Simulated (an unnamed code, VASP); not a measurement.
## Cross-check of Mo2C between VASP and the unnamed code

One calculation is typed for both programs; each brings its own data sets. How far apart do they land? The cell is taken from a series of runs on this material, whose earlier steps may have relaxed, scaled, displaced or heated it; both programs get it as it stands.

Method: plane waves, with VASP 6.6.1 beside it; PBEsol, in the unnamed code.

## 1. The starting structure

The cell holds 3 atoms: 1 C and 2 Mo. Its edges and angles: a = 3.049 Å, b = 3.049 Å, c = 28.600 Å, α = 90.0°, β = 90.0°, γ = 120.0°. Vacuum lies along c.

## 2. The unnamed code: zone-centre phonons, PBEsol

The unnamed code runs on its PAW soft_1 files.

Second derivatives magnify differences that forces hide, and they need a tight electronic threshold.

The input, input.yaml:

```yaml
crystal:
  lattice:
    - [3.0486958949, 0.0, 0.0]
    - [-1.5243479474, 2.6402480934, 0.0]
    - [0.0, 0.0, 28.6]
  atoms:
    - { symbol: C, position: [0.0, 0.0, 0.3496503497] }
    - { symbol: Mo, position: [0.3333333333, 0.6666666667, 0.388200141] }
    - { symbol: Mo, position: [0.6666666667, 0.3333333333, 0.3111005584] }
  periodic: [true, true, false]
kpoints:
  mp_grid: { grid: [18, 18, 1] }
hamiltonian:
  xc: pbesol
  pseudopotentials: { kind: paw, paw: { folder: soft_1 }, xc_functional: pbe }
scf:
  occupations: { method: methfessel_paxton, width: 0.2 }
output:
  eigenvalues: true
phonons:
  method: dfpt
```

Launch:

```
> dft run input.yaml --threads 4 --pin off --max-ram 16384MiB --backend cpu --events-out ev --progress --plain --runs-dir out
```

Numbers of over 12 decimals in the logs are rounded to 6 here.

Output:

```text
Warning: crystal.symmetry: narrowed to the stabiliser of the run's FFT grids — unitary ops 12 → 6. A phonons.method: dfpt run fills in the rows of the dynamical matrix that it does not solve by its symmetry operations, which is exact only for operations that map its FFT grids onto themselves: filled in by any other, the frequencies could depend on the order in which like atoms are typed, or, by more than the grids' own error, on where the crystal sits among the grids' points. Excluded: 6 operations. The run can therefore solve more perturbations, solve them on more k-points, or both, and cost more. [rest of the remark cut]
Engine: dft, aarch64-unknown-linux-gnu
Pseudopotentials: kind: paw
Pseudopotential: C, paw, valence charge 4, recommended cutoff 420 eV (normal), soft_1/C.paw
Pseudopotential: Mo, paw, valence charge 14, recommended cutoff 420 eV (normal), soft_1/Mo.paw
Functional definition: PBEsol
  exchange = pbesol_x
  correlation = pbesol_c
Crystal: 3 atoms, lattice volume = 230.210 Å³
Basis set: ecut = 420 eV, 4475 PW (Γ), exchange–correlation on 48×48×384 points (8 copies of the dense FFT grid, shifted against one another)
Bands: 20, of which v1, the nominal top of the filled ones, is band 16 counted from 1 (15 counted from 0)
Symmetry: 12 space group operations
k-points: 91 of 324 (irreducible under 2 space group operations, time reversal used)
Non-local potential: C, projectors of the file, l = 0: 2, l = 1: 2, l = 2: 1
Non-local potential: Mo, projectors of the file, l = 0: 3, l = 1: 2, l = 2: 2, l = 3: 1
PAW form: soft (Blöchl's): semilocal exchange-correlation on the pseudo side does not see the compensation charge
PAW frozen core: C, regenerated for the run's functional, and the local potential with it (the file was generated under x = pbe(κ = 0.804, μ = 0.219515), c = pbe(β = 0.066725))
PAW frozen core: Mo, regenerated for the run's functional, and the local potential with it (the file was generated under x = pbe(κ = 0.804, μ = 0.219515), c = pbe(β = 0.066725))
PAW one-centre angular grid: C, 110 points (default); XC on 64 Gauss nodes
PAW one-centre angular grid: Mo, 590 points (default); XC on 64 Gauss nodes
Initial density: superposition of atomic densities (neutral atoms: chi_scale 0, normalization atom)
Initial wavefunctions: pseudopotential atomic-orbital guess
Functional: x = pbesol(κ = 0.804, μ = 0.123457), c = pbesol(β = 0.046)
SCF iter   1: F=—  HF=-10044.327556 eV  |F-HF|=—  |Δ(HF+E_count)|=         —  Δρ=6.96e-2  dr2=2.25e1  ethr=3.10e-3  ⟨swp⟩=10.9  Hψ=14737  notcnv=0
preconditioner: auto → LDOS  [metal: Δε(μ)=0.005 eV  Ē_g=7.317 eV  σ=0.200 eV  W_gap=0.02  n_scr=16 (ndim 8)  ℏωp=9.8 eV  f_vac=0.752  D(μ)=4.14/eV (n_scr^D=16)  β→1.0]
SCF iter   2: F=—  HF=-10039.346061 eV  |F-HF|=—  |Δ(HF+E_count)|=    4.98e0  S|Δr|=    0.00e0  Δρ=2.59e-2  dr2=1.27e0  ethr=3.10e-3  ⟨swp⟩=5.1  Hψ=6508  notcnv=0
SCF iter   3: F=—  HF=-10039.190307 eV  |F-HF|=—  |Δ(HF+E_count)|=   1.56e-1  S|Δr|=    0.00e0  Δρ=1.01e-2  dr2=4.09e-1  ethr=3.10e-3  ⟨swp⟩=4.1  Hψ=5583  notcnv=0  defer=2
SCF iter   4: F=—  HF=-10039.077465 eV  |F-HF|=—  |Δ(HF+E_count)|=   1.13e-1  S|Δr|=    0.00e0  Δρ=2.74e-3  dr2=2.06e-2  ethr=1.28e-3  ⟨swp⟩=3.6  Hψ=4629  notcnv=0  defer=2
SCF iter   5: F=—  HF=-10039.073465 eV  |F-HF|=—  |Δ(HF+E_count)|=   4.00e-3  S|Δr|=    0.00e0  Δρ=4.76e-4  dr2=9.62e-4  ethr=6.43e-5  ⟨swp⟩=3.8  Hψ=4534  notcnv=0  defer=2
SCF iter   6: F=—  HF=-10039.073576 eV  |F-HF|=—  |Δ(HF+E_count)|=   1.11e-4  S|Δr|=    0.00e0  Δρ=1.33e-4  dr2=7.13e-5  ethr=3.01e-6  ⟨swp⟩=3.5  Hψ=3771  notcnv=0  defer=2
SCF iter   7: F=—  HF=-10039.073591 eV  |F-HF|=—  |Δ(HF+E_count)|=   1.44e-5  S|Δr|=    0.00e0  Δρ=4.91e-5  dr2=1.39e-5  ethr=2.23e-7  ⟨swp⟩=3.7  Hψ=4222  notcnv=0  defer=2
SCF iter   8: F=—  HF=-10039.073592 eV  |F-HF|=—  |Δ(HF+E_count)|=   1.35e-6  S|Δr|=    0.00e0  Δρ=1.56e-5  dr2=1.32e-6  ethr=4.34e-8  ⟨swp⟩=3.4  Hψ=3395  notcnv=0  defer=2
SCF iter   9: F=—  HF=-10039.073729 eV  |F-HF|=—  |Δ(HF+E_count)|=   1.37e-4  S|Δr|=    0.00e0  Δρ=4.04e-6  dr2=3.87e-8  ethr=4.13e-9  ⟨swp⟩=3.9  Hψ=3937  notcnv=0  defer=2
SCF iter  10: F=—  HF=-10039.073729 eV  |F-HF|=—  |Δ(HF+E_count)|=   7.27e-8  S|Δr|=    0.00e0  Δρ=1.15e-6  dr2=4.94e-9  ethr=1.21e-10  ⟨swp⟩=3.9  Hψ=4629  notcnv=0  defer=2
SCF iter  11: F=—  HF=-10039.073729 eV  |F-HF|=—  |Δ(HF+E_count)|=   7.98e-9  S|Δr|=    0.00e0  Δρ=1.61e-7  dr2=8.16e-11  ethr=1.54e-11  ⟨swp⟩=3.7  Hψ=3901  notcnv=0  defer=2
SCF iter  12: F=-10039.073729 eV  HF=-10039.073729 eV  |F-HF|=1.07e-10  |Δ(HF+E_count)|=   1.57e-9  S|Δr|=    0.00e0  Δρ=5.02e-8  dr2=6.39e-12  ethr=1.00e-12  ⟨swp⟩=16.3  Hψ=17756  notcnv=0
SCF 1 converged in 12 iterations: F = -10039.073729 eV  dr2 = 6.39e-12
  greatest PAW one-centre occupation: 0.999 electrons in one spin orbital (limit 2), on the Mo atom at site 2 (counted from 0), in its partial waves of l = 0
DFPT response loops at Γ: preconditioner auto → none (partly filled bands, converged f_vac=0.756); β = 0.50; Broyden in place of MSR1
SCF converged after 12 iterations
Stability not checked: this state was not tested for a lower state beside it, because cold or Methfessel-Paxton smearing, or corrected tetrahedra, fill the levels in a way that the test cannot read (fill_not_monotonic; see scf.lower_state_search)
Free energy (F): -10039.073729 eV
Harris-Foulkes:  -10039.073729 eV  (|F-HF|=1.07e-10)
Internal energy: -10039.064348 eV  (E = F + TS)
E sigma→0 (E₀):  -10039.071383 eV
Entropy (-TS):   -0.009381 eV (-3.127 meV/atom)
Fermi energy:    -4.802837 eV
Step filling:    the computed levels leave a gap of 0.0000 eV = 0.0 smearing widths at the electron count; against every level under it full and every level over it empty, smearing changes F+E_penalty+E_count by -2.777 meV and its σ→0 estimate by -0.432 meV
--- Per-component energies (eV) ---
  E_band       = -896.625228
  E_kinetic    = 928.947127
  E_local      = -69115.325414  (includes V_loc(G=0)·N_el)
  E_nonlocal   = 325.444432
  E_hartree    = 33893.367385
  E_xc         = -394.812079
  E_vxc        = -493.142417  (∫ρ·V_xc dr)
  E_paw        = -6404.675043  (= ΣΔE_a)
  E_vpaw       = -329.284071  (= ΣTr[D̂ρ^β])
  E_aug_tail   = 0.000118  (compensation charges beyond the density's cutoff)
  E_ewald      = 30727.549425
  E_core_change = 0.439700  (= ΣΔE_core)
  E_smearing   = -0.009381  (= −TS)
  E_closure    = 0.000000  (closes the sum)
  Σ components = -10039.073729   (vs F -10039.073729, Δ=0.00e0)
--- Band table (eV; the first three rows and the last of 91) ---
  k-point 0: bands = [... 12 lower, -6.5205, -6.5205, -6.2906, -5.6180, -5.5757, -4.7782, -4.7782, -3.4311]
  k-point 1: bands = [... 12 lower, -6.6796, -6.4654, -6.2930, -5.6098, -5.5215, -4.8196, -4.7974, -3.3762]
  k-point 2: bands = [... 12 lower, -7.0200, -6.3072, -6.3055, -5.8094, -5.3817, -4.8074, -4.7250, -3.2495]
  k-point 90: bands = [... 12 lower, -7.7523, -7.0198, -6.1181, -4.8936, -4.0929, -3.2489, -2.7298, -2.5456]
--- Phonons (Γ-DFPT): 6 representative perturbations + reference, on 91 of 324 k-points (Σ response iterations 36) ---
  ASR residual: 1.103e-4 → 0.000e0 eV/Å²; symmetrization residual: 1.116e-5 eV/Å²
  The last average, over the group as it would stand without the narrowing to the FFT grids, took up to 6.558e-7 eV/Å² of the zone centre's force constants
  ASR residual per site (eV/Å²): 1.80e-5 1.10e-4 1.10e-4
  Γ frequencies (cm⁻¹): 0.00 0.00 0.00 161.59 161.59 254.41 622.48 631.23 631.23
  non-analytic LO–TO correction: not included (Born effective charges unavailable; polar crystals: no LO–TO splitting at Γ)
```

It took 89 s on 4 threads of Arm Neoverse V2, shared host; peak memory 1.6 GiB.

The column dr2 measures how far the density is from self-consistency, as an energy; F and HF (Harris–Foulkes) agree once it is small.

(Part 1 of 2 ends here.)

[Lines on the potential files, build, host, timing and source positions are cut from VASP's logs without a mark.]

[Logs are printed without paths, hosts, clocks, repeated set-up lines and the standing remarks that a program may print on its own settings, such as how far it seeks lower states.]

[Hosts, paths, dates, database ids (printed as entryN), source tags and the programs' standing remarks are cut or masked in the printed files.]

[VASP runs that did not converge can be left out without a line of their own.]
